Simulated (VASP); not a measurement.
# Zn (Zinc) with PBEsol: from relaxation to properties, part 4 of 4

What structure does Zn (Zinc) take at this level, and what are its properties? The start is a cell from a database of measured crystal structures.

VASP 6.6.1; PBEsol; plane waves and PAW (Zn).

Still holding for the runs below: The k-mesh is coarse for a metal.

So far. Step 8 (Volume scan with PBEsol, volume scale 0.96): The run ends at a pressure of 4.48 GPa.

## 9. Volume scan with PBEsol, volume scale 0.98

File INCAR:

```
SYSTEM = Zn
PREC = Accurate
ENCUT = 400
EDIFF = 1E-06
NELM = 100
ISMEAR = 1
SIGMA = 0.2
LREAL = .FALSE.
ALGO = Normal
GGA = PS
NBANDS = 18
LORBIT = 11
LWAVE = .FALSE.
LCHARG = .FALSE.
KPAR = 2
ISIF = 2
```

File POSCAR:

```
Zn
1.0
    2.6718521478      0.0000000000      0.0000000000
   -1.3359260739      2.3138918350      0.0000000000
    0.0000000000      0.0000000000      4.4112939530
Zn
2
Direct
    0.3333333333      0.6666666667      0.2500000000
    0.6666666667      0.3333333333      0.7500000000
```

File KPOINTS:

```
Automatic mesh
0
Gamma
8 8 5
0 0 0
```

PAW data sets: Zn (PBE family, release 64).

Run with:

```sh
$ mpirun -np 2 vasp_std
```

The program printed:

```text
[... set-up lines as in an earlier step ...]
 entering main loop
       N       E                     dE             d eps       ncg     rms          rms(c)
DAV:   1     0.924154515899E+02    0.92415E+02   -0.10687E+04  1128   0.183E+03
DAV:   2    -0.252575158474E+00   -0.92668E+02   -0.90448E+02  1084   0.267E+02
DAV:   3    -0.352805151677E+01   -0.32755E+01   -0.32635E+01  1230   0.592E+01
DAV:   4    -0.354263651473E+01   -0.14585E-01   -0.14582E-01  1202   0.401E+00
[...]
DAV:   9    -0.319024138979E+01    0.51265E-04   -0.19811E-04  1562   0.203E-01    0.303E-02
DAV:  10    -0.319024529087E+01   -0.39011E-05   -0.20626E-05  1138   0.408E-02    0.327E-03
DAV:  11    -0.319024514732E+01    0.14355E-06   -0.41901E-07   660   0.100E-02
   1 F= -.31902451E+01 E0= -.31902357E+01  d E =-.282281E-04
```

Run time: 2.8 s. Hardware: 2 MPI ranks of AMD EPYC 9R45, shared host; peak memory 0.2 GiB; 4.5 s of CPU time.

From OUTCAR (step 9):

```text
  Total        0.3653708      0.3653708      0.3449727     -0.0000000      0.0000000      0.0000000
  in kB       21.4646063     21.4646063     20.2662733     -0.0000000      0.0000000      0.0000000
  external PRESSURE =      21.0651620 kB  Pullay stress =       0.0000000 kB

 POSITION                                       TOTAL-FORCE (eV/Angst)
 -----------------------------------------------------------------------------------
     -0.00000      1.54259      1.10282        -0.000000      0.000000      0.000000
      1.33593      0.77130      3.30847         0.000000     -0.000000      0.000000
 -----------------------------------------------------------------------------------
    total drift:                                0.000000     -0.000000      0.000000

  FREE ENERGIE OF THE ION-ELECTRON SYSTEM (eV)
  ---------------------------------------------------
  free  energy   TOTEN  =        -3.1902451473 eV

  energy  without entropy=       -3.1902169192  energy(sigma->0) =       -3.19023574

[... 1 part as in an earlier step ...]

[... 2 further parts left out ...]
[key lines of the parts left out:]
E-fermi :   4.0144
```

The pressure falls from 4.48 to 2.11 GPa.

The run ends at a pressure of 2.11 GPa.

## 10. Volume scan with PBEsol, volume scale 1

INCAR is that of step 9.

File POSCAR:

```
Zn
1.0
    2.6899057505      0.0000000000      0.0000000000
   -1.3449528752      2.3295267136      0.0000000000
    0.0000000000      0.0000000000      4.4411008974
Zn
2
Direct
    0.3333333333      0.6666666667      0.2500000000
    0.6666666667      0.3333333333      0.7500000000
```

KPOINTS is that of step 9.

Run with:

```sh
$ mpirun -np 2 vasp_std
```

The program printed:

```text
[... set-up lines as in an earlier step ...]
 entering main loop
       N       E                     dE             d eps       ncg     rms          rms(c)
DAV:   1     0.945708535724E+02    0.94571E+02   -0.10712E+04  1120   0.184E+03
DAV:   2    -0.149376998220E-01   -0.94586E+02   -0.91995E+02  1092   0.269E+02
DAV:   3    -0.351829656625E+01   -0.35034E+01   -0.34909E+01  1222   0.611E+01
DAV:   4    -0.353508900847E+01   -0.16792E-01   -0.16788E-01  1236   0.431E+00
[...]
DAV:   9    -0.319631718701E+01    0.50822E-04   -0.19295E-04  1564   0.203E-01    0.316E-02
DAV:  10    -0.319632122374E+01   -0.40367E-05   -0.21510E-05  1148   0.422E-02    0.332E-03
DAV:  11    -0.319632107915E+01    0.14459E-06   -0.33910E-07   644   0.939E-03
   1 F= -.31963211E+01 E0= -.31962845E+01  d E =-.109723E-03
```

It took 2.8 s on 2 MPI ranks; peak memory 0.2 GiB; 4.5 s of CPU time.

Parts of OUTCAR (step 10):

```text
  Total        0.0088068      0.0088068     -0.0057161      0.0000000      0.0000000      0.0000000
  in kB        0.5070284      0.5070284     -0.3290874      0.0000000      0.0000000      0.0000000
  external PRESSURE =       0.2283232 kB  Pullay stress =       0.0000000 kB

  FREE ENERGIE OF THE ION-ELECTRON SYSTEM (eV)
  ---------------------------------------------------
  free  energy   TOTEN  =        -3.1963210791 eV

[... 4 parts as in an earlier step ...]

[... 1 further part left out ...]
[key lines of the parts left out:]
E-fermi :   3.8065
```

The pressure falls from 2.11 to 0.02 GPa.

The run ends at a pressure of 0.02 GPa.

## 11. Volume scan with PBEsol, volume scale 1.02

INCAR is that of step 10.

File POSCAR:

```
Zn
1.0
    2.7077202150      0.0000000000      0.0000000000
   -1.3538601075      2.3449544924      0.0000000000
    0.0000000000      0.0000000000      4.4705130188
Zn
2
Direct
    0.3333333333      0.6666666667      0.2500000000
    0.6666666667      0.3333333333      0.7500000000
```

KPOINTS is that of step 10.

Run with:

```sh
$ mpirun -np 2 vasp_std
```

The program printed:

```text
[... set-up lines as in an earlier step ...]
 entering main loop
       N       E                     dE             d eps       ncg     rms          rms(c)
DAV:   1     0.979987281775E+02    0.97999E+02   -0.11020E+04  1112   0.184E+03
DAV:   2     0.209435501624E+00   -0.97789E+02   -0.94967E+02  1096   0.272E+02
DAV:   3    -0.350434658694E+01   -0.37138E+01   -0.37010E+01  1220   0.625E+01
DAV:   4    -0.352111482343E+01   -0.16768E-01   -0.16765E-01  1218   0.435E+00
[...]
DAV:   9    -0.319537611573E+01    0.48012E-04   -0.18541E-04  1548   0.195E-01    0.328E-02
DAV:  10    -0.319538030214E+01   -0.41864E-05   -0.20831E-05  1136   0.407E-02    0.334E-03
DAV:  11    -0.319538015701E+01    0.14513E-06   -0.33994E-07   660   0.966E-03
   1 F= -.31953802E+01 E0= -.31952712E+01  d E =-.326981E-03
```

Run time: 2.8 s. Hardware: 2 MPI ranks; peak memory 0.2 GiB.

OUTCAR, selected parts (step 11):

```text
  Total       -0.3124695     -0.3124695     -0.3373526     -0.0000000     -0.0000000      0.0000000
  in kB      -17.6369148    -17.6369148    -19.0414080     -0.0000000     -0.0000000      0.0000000
  external PRESSURE =     -18.1050792 kB  Pullay stress =       0.0000000 kB

 POSITION                                       TOTAL-FORCE (eV/Angst)
 -----------------------------------------------------------------------------------
     -0.00000      1.56330      1.11763         0.000000      0.000000      0.000000
      1.35386      0.78165      3.35288         0.000000      0.000000      0.000000
 -----------------------------------------------------------------------------------
    total drift:                               -0.000000      0.000000      0.000000

  FREE ENERGIE OF THE ION-ELECTRON SYSTEM (eV)
  ---------------------------------------------------
  free  energy   TOTEN  =        -3.1953801570 eV

  energy  without entropy=       -3.1950531760  energy(sigma->0) =       -3.19527116

[... 1 part as in an earlier step ...]

[... 2 further parts left out ...]
[key lines of the parts left out:]
E-fermi :   3.6134
```

The pressure falls from 0.02 to -1.81 GPa.

The run ends at a pressure of -1.81 GPa.

## 12. Volume scan with PBEsol, volume scale 1.04

INCAR is that of step 11.

File POSCAR:

```
Zn
1.0
    2.7253033065      0.0000000000      0.0000000000
   -1.3626516532      2.3601818963      0.0000000000
    0.0000000000      0.0000000000      4.4995431375
Zn
2
Direct
    0.3333333333      0.6666666667      0.2500000000
    0.6666666667      0.3333333333      0.7500000000
```

KPOINTS is that of step 11.

Run with:

```sh
$ mpirun -np 2 vasp_std
```

The program printed:

```text
[... set-up lines as in an earlier step ...]
 entering main loop
       N       E                     dE             d eps       ncg     rms          rms(c)
DAV:   1     0.952144414184E+02    0.95214E+02   -0.10623E+04  1112   0.181E+03
DAV:   2     0.153459560790E+00   -0.95061E+02   -0.92121E+02  1088   0.268E+02
DAV:   3    -0.348479313439E+01   -0.36383E+01   -0.36268E+01  1230   0.620E+01
DAV:   4    -0.350151735740E+01   -0.16724E-01   -0.16721E-01  1244   0.440E+00
[...]
DAV:   9    -0.318837779227E+01    0.46397E-04   -0.17992E-04  1540   0.190E-01    0.337E-02
DAV:  10    -0.318838214526E+01   -0.43530E-05   -0.20826E-05  1138   0.394E-02    0.336E-03
DAV:  11    -0.318838198899E+01    0.15627E-06   -0.38662E-07   622   0.106E-02
   1 F= -.31883820E+01 E0= -.31881466E+01  d E =-.706189E-03
```

Run time: 2.6 s. Hardware: 2 MPI ranks; peak memory 0.19 GiB; 4.4 s of CPU time.

OUTCAR, selected parts (step 12):

```text
  Total       -0.6003267     -0.6003267     -0.6481432     -0.0000000     -0.0000000      0.0000000
  in kB      -33.2329951    -33.2329951    -35.8800298     -0.0000000     -0.0000000      0.0000000
  external PRESSURE =     -34.1153400 kB  Pullay stress =       0.0000000 kB

 POSITION                                       TOTAL-FORCE (eV/Angst)
 -----------------------------------------------------------------------------------
     -0.00000      1.57345      1.12489        -0.000000     -0.000000      0.000000
      1.36265      0.78673      3.37466         0.000000      0.000000      0.000000
 -----------------------------------------------------------------------------------
    total drift:                               -0.000000      0.000000     -0.000000

  FREE ENERGIE OF THE ION-ELECTRON SYSTEM (eV)
  ---------------------------------------------------
  free  energy   TOTEN  =        -3.1883819890 eV

  energy  without entropy=       -3.1876757998  energy(sigma->0) =       -3.18814659

[... 1 part as in an earlier step ...]

[... 2 further parts left out ...]
[key lines of the parts left out:]
E-fermi :   3.4356
```

The pressure falls from -1.81 to -3.41 GPa.

The run ends at a pressure of -3.41 GPa.

## 13. Volume scan with PBEsol, volume scale 1.06

A prediction first. A least-squares parabola for the 6 pressures of evenly scaled cells so far, P = 0.02 -98.1 t +277 t² GPa with t = ln(V/V₁) and V₁ the volume at scale 1, gives -4.76 GPa at t = +0.0583.

INCAR is that of step 12.

File POSCAR:

```
Zn
1.0
    2.7426623943      0.0000000000      0.0000000000
   -1.3713311971      2.3752153074      0.0000000000
    0.0000000000      0.0000000000      4.5282034207
Zn
2
Direct
    0.3333333333      0.6666666667      0.2500000000
    0.6666666667      0.3333333333      0.7500000000
```

KPOINTS is that of step 12.

Run with:

```sh
$ mpirun -np 2 vasp_std
```

The program printed:

```text
[... set-up lines as in an earlier step ...]
 entering main loop
       N       E                     dE             d eps       ncg     rms          rms(c)
DAV:   1     0.964808051251E+02    0.96481E+02   -0.10598E+04  1120   0.178E+03
DAV:   2     0.152556364216E+00   -0.96328E+02   -0.94147E+02  1094   0.271E+02
DAV:   3    -0.346156619078E+01   -0.36141E+01   -0.36019E+01  1262   0.628E+01
DAV:   4    -0.347713765133E+01   -0.15571E-01   -0.15568E-01  1202   0.416E+00
[...]
DAV:   9    -0.317620415061E+01    0.45036E-04   -0.17436E-04  1526   0.188E-01    0.343E-02
DAV:  10    -0.317620857582E+01   -0.44252E-05   -0.21331E-05  1124   0.399E-02    0.339E-03
DAV:  11    -0.317620841609E+01    0.15973E-06   -0.37113E-07   642   0.106E-02
   1 F= -.31762084E+01 E0= -.31758354E+01  d E =-.111901E-02
```

The job ended after 2.6 s (2 MPI ranks; peak memory 0.2 GiB; 4.4 s of CPU time).

From OUTCAR (step 13):

```text
  Total       -0.8594218     -0.8594218     -0.9413383     -0.0000000      0.0000000     -0.0000000
  in kB      -46.6783700    -46.6783700    -51.1275593     -0.0000000      0.0000000     -0.0000000
  external PRESSURE =     -48.1614331 kB  Pullay stress =       0.0000000 kB

 POSITION                                       TOTAL-FORCE (eV/Angst)
 -----------------------------------------------------------------------------------
     -0.00000      1.58348      1.13205         0.000000     -0.000000      0.000000
      1.37133      0.79174      3.39615         0.000000      0.000000      0.000000
 -----------------------------------------------------------------------------------
    total drift:                               -0.000000      0.000000      0.000000

  FREE ENERGIE OF THE ION-ELECTRON SYSTEM (eV)
  ---------------------------------------------------
  free  energy   TOTEN  =        -3.1762084161 eV

  energy  without entropy=       -3.1750894098  energy(sigma->0) =       -3.17583541

[... 1 part as in an earlier step ...]

[... 2 further parts left out ...]
[key lines of the parts left out:]
E-fermi :   3.2709
```

The pressure falls from -3.41 to -4.82 GPa. The parabola predicted -4.76 GPa, +0.06 GPa off.

## 14. Side by side

Times are for 2 MPI ranks of AMD EPYC 9R45, shared host. Results by setting:

```
no.  volume scale  energy above the lowest point (meV/atom)  pressure (GPa)   time  memory (GiB)
  1          0.94                                     20.92           7.154  2.6 s           0.2
  2          0.96                                      9.76           4.476  2.8 s          0.19
  3          0.98                                      3.02           2.107  2.8 s           0.2
  4             1                                         0         0.02283  2.8 s           0.2
  5          1.02                                      0.51          -1.811  2.8 s           0.2
  6          1.04                                      4.07          -3.412  2.6 s          0.19
  7          1.06                                     10.22          -4.816  2.6 s           0.2
```

## 15. Fit for PBEsol

This step: Birch-Murnaghan fit, PBEsol; plane waves and PAW (VASP 6.6.1).

No new run; the numbers come from the runs before.

This step gave:

```
pressure derivative of the bulk modulus : 5.048
r.m.s. error of the fit                 : 2.80e-5 eV/atom
minimum inside the sampled range        : yes
bulk modulus                            : 94.97 GPa
equilibrium volume of the fit           : 14.01 Å³/atom
```

The energy above the fitted minimum by volume:

```
volume (Å³/atom)  energy above the fitted minimum (eV/atom)
          13.080                                     0.0211
          13.358                                    0.00992
          13.636                                    0.00319
          13.914                                     1.6e-4
          14.193                                     6.7e-4
          14.471                                    0.00423
          14.749                                     0.0104
```

The fit over cells of fixed shape and fractional positions puts the volume +0.69 % from the relaxed one. At a finite cutoff and mesh the minimum of the energy and the zero of the stress don't quite coincide, and the relaxation stops at a threshold.

## 16. Relaxing the atoms (PBEsol) with a changed input

This step: PBEsol; plane waves and PAW (Zn) (VASP 6.6.1).

This run is made with a changed input; what comes of it follows.

INCAR: that of step 13 with these lines changed.

```diff
@@ -4,3 +4,3 @@
 EDIFF = 1E-06
-NELM = 100
+NELM = 51
 ISMEAR = 1
@@ -15,2 +15,6 @@
 KPAR = 2
+IBRION = 1
+NSW = 30
 ISIF = 2
+EDIFFG = -0.01
+POTIM = 2
```

File POSCAR:

```
Zn
1.0
    2.6899057505      0.0000000000      0.0000000000
   -1.3449528752      2.3295267136      0.0000000000
    0.0000000000      0.0000000000      4.4411008974
Zn
2
Direct
    0.3333333333      0.6666666667      0.2500000000
    0.6666666667      0.3333333333      0.7500000000
```

KPOINTS is that of step 13.

Run with:

```sh
$ mpirun -np 2 vasp_std
```

The program printed:

```text
[... set-up lines as in an earlier step ...]
 entering main loop
       N       E                     dE             d eps       ncg     rms          rms(c)
[... 11 cycles as in an earlier step ...]
   1 F= -.31963211E+01 E0= -.31962845E+01  d E =-.319632E+01
 BRION: g(F)=  0.371E-49 g(S)=  0.000E+00
 reached required accuracy - stopping structural energy minimisation
```

Elapsed: 2.8 s, on 2 MPI ranks; peak memory 0.2 GiB; 4.4 s of CPU time.

Parts of OUTCAR (step 16):

```text
   NELECT =      24.0000    total number of electrons

 E-fermi :   3.8065

[... 22 parts as in an earlier step ...]

[... 1 further part left out ...]
```

CONTCAR:

```
Zn
   1.00000000000000
     2.6899057504999999    0.0000000000000000    0.0000000000000000
    -1.3449528752000000    2.3295267136000000    0.0000000000000000
     0.0000000000000000    0.0000000000000000    4.4411008974000001
  Zn
     2
Direct
     0.3333333332999970    0.6666666667000030    0.2500000000000000
     0.6666666667000030    0.3333333332999970    0.7500000000000000
```

The run converged. In energy (within 2 meV an atom) it ends like the sound relaxation.

Energy and pressure equal those of the sound run on this cell, within 0.05 meV an atom and 0.01 GPa.

Settings moved from the usual: NELM = 51, NSW = 30, POTIM = 2.0 and IBRION = 1.

## 17. Summary of results

```json
{"relaxed volume": "13.91 Å³/atom", "relaxed conventional cell a, b, c": "2.690, 2.690, 4.441 Å; angles 90.0, 90.0, 120.0°", "space group after relaxing, within 0.02 Å": "P6_3/mmc (No. 194)", "band gap": "none, a metal", "DOS at the Fermi level": "0.302 states/eV/cell", "bulk modulus from the fit": "95.0 GPa", "volume from the fit": "14.0 Å³/atom"}
```

In words: With PBEsol, Zn (Zinc) relaxes to 13.91 Å³/atom in space group P6_3/mmc (held by the symmetry of the run), comes out as a metal and has a bulk modulus of 95.0 GPa at fixed shape and positions, an upper bound. Against the listed cell the volume lies -8.5 % (a +0.9 %, c -10.2 %). Band structure (PBEsol): Of the bands kept, 4 cross the Fermi level on this path. The k-sampling is coarse for a metal, so the Fermi level, pressures and the shape of the cell carry errors. No search among competing phases was made. All values are for a static lattice at zero temperature.

## Correction: too coarse a k mesh for zinc's shape

The run discussed here is shown in an earlier part, not in this one.

The cell relaxation of Zn at PBEsol with a starting volume of 13.95 Å³ an atom has an 8×8×5 mesh, and ends at c/a = 1.651, where about 1.86 is measured. Zinc's energy changes very little with c/a, and its unusually long axis comes from details of the Fermi surface. On a coarse mesh the sampling error is larger than that, and makes false minima. VASP doesn't warn of it.

Below, "first run" is the cell relaxation of Zn at PBEsol with a starting volume of 13.95 Å³ an atom, whose input and log are not printed here. The reruns start where that run ended, on denser meshes, with tighter thresholds and a higher cutoff for a clean stress. Each is started again from its own end until its cell changes by under 0.1 %. Changes from the first run's INCAR to the rerun's:

```diff
-ENCUT = 400
+ENCUT = 520
-EDIFF = 1E-06
+EDIFF = 1E-08
-KPAR = 2
+KPAR = 4
-NSW = 60
+NSW = 80
-EDIFFG = -0.01
+EDIFFG = -0.002
```

The rerun's KPOINTS:

```
Automatic mesh
0
Gamma
54 54 30
0 0 0
```

KPAR sets how the ranks divide the work, and VASP may round the number of bands up to suit it. Started by `mpirun -np 8 vasp_std`, the last run ends with:

```text
DAV:  12    -0.316974103092E+01    0.28722E-06   -0.17267E-08132438   0.260E-03    0.528E-04
DAV:  13    -0.316974104687E+01   -0.15948E-07   -0.77829E-09 84402   0.143E-03    0.594E-05
DAV:  14    -0.316974104729E+01   -0.41609E-09   -0.15945E-09 82268   0.383E-04
   1 F= -.31697410E+01 E0= -.31697806E+01  d E =-.316974E+01
 curvature:   0.00 expect dE= 0.000E+00 dE for cont linesearch  0.000E+00
 trial: gam= 0.00000 g(F)=  0.183E-46 g(S)=  0.297E-06 ort = 0.000E+00 (trialstep = 0.100E+01)
 search vector abs. value=  0.297E-06
 reached required accuracy - stopping structural energy minimisation
```

The runs side by side:

| run | ENCUT (eV) | k mesh | lattice constant a (Å) | lattice constant c (Å) | c/a | wall time |
| --- | --- | --- | --- | --- | --- | --- |
| first run | 400 | 8×8×5 | 2.690 | 4.441 | 1.651 | 4.2 s on 2 ranks |
| the same again | 400 | 8×8×5 | 2.690 | 4.441 | 1.651 | 6.5 s on 2 ranks |
| test | 520 | 20×20×12 | 2.640 | 4.669 | 1.769 | 5.7 min on 2 ranks, 2 runs |
| test | 520 | 26×26×14 | 2.630 | 4.721 | 1.795 | 8.7 min on 2 ranks, 2 runs |
| test | 520 | 30×30×16 | 2.606 | 4.851 | 1.861 | 9.2 min on 4 ranks, 3 runs |
| test | 520 | 36×36×20 | 2.610 | 4.830 | 1.851 | 21 min on 4 ranks, 3 runs |
| test | 520 | 46×46×24 | 2.615 | 4.799 | 1.835 | 17 min on 8 ranks, 3 runs |
| rerun | 520 | 54×54×30 | 2.613 | 4.811 | 1.841 | 52 min on 8 ranks, 3 runs |

The last three rows agree within 0.031 Å and 0.016 in c/a, so the tabulated values have converged to about that. The first run was on 2 MPI ranks of AMD EPYC 9R45 (Zen 5), shared host. The later ones used another build of VASP 6.6.1, on AMD EPYC (Zen 3, Zen 4 and Zen 5) in virtual machines on shared hosts, so their times compare only roughly.

The lattice constant a goes from 2.690 to 2.613 Å (-2.9 %), the lattice constant c goes from 4.441 to 4.811 Å (+8.3 %) and c/a goes from 1.651 to 1.841 (+11.5 %). The short axis came from the settings, and isn't this functional's prediction for zinc. Other numbers and conclusions above that rest on the first settings weren't redone in this section, and may shift too.

[Lines on the potential files, build, host, timing and source positions are cut from VASP's logs without a mark.]

[Logs are printed without paths, hosts, clocks, repeated set-up lines and the standing remarks that a program may print on its own settings, such as how far it seeks lower states.]

[Hosts, paths, dates, database ids (printed as entryN), source tags and the programs' standing remarks are cut or masked in the printed files.]

[In band tables of VASP the shares of atoms and orbitals are scaled to a sum of 1 inside the atoms' spheres.]
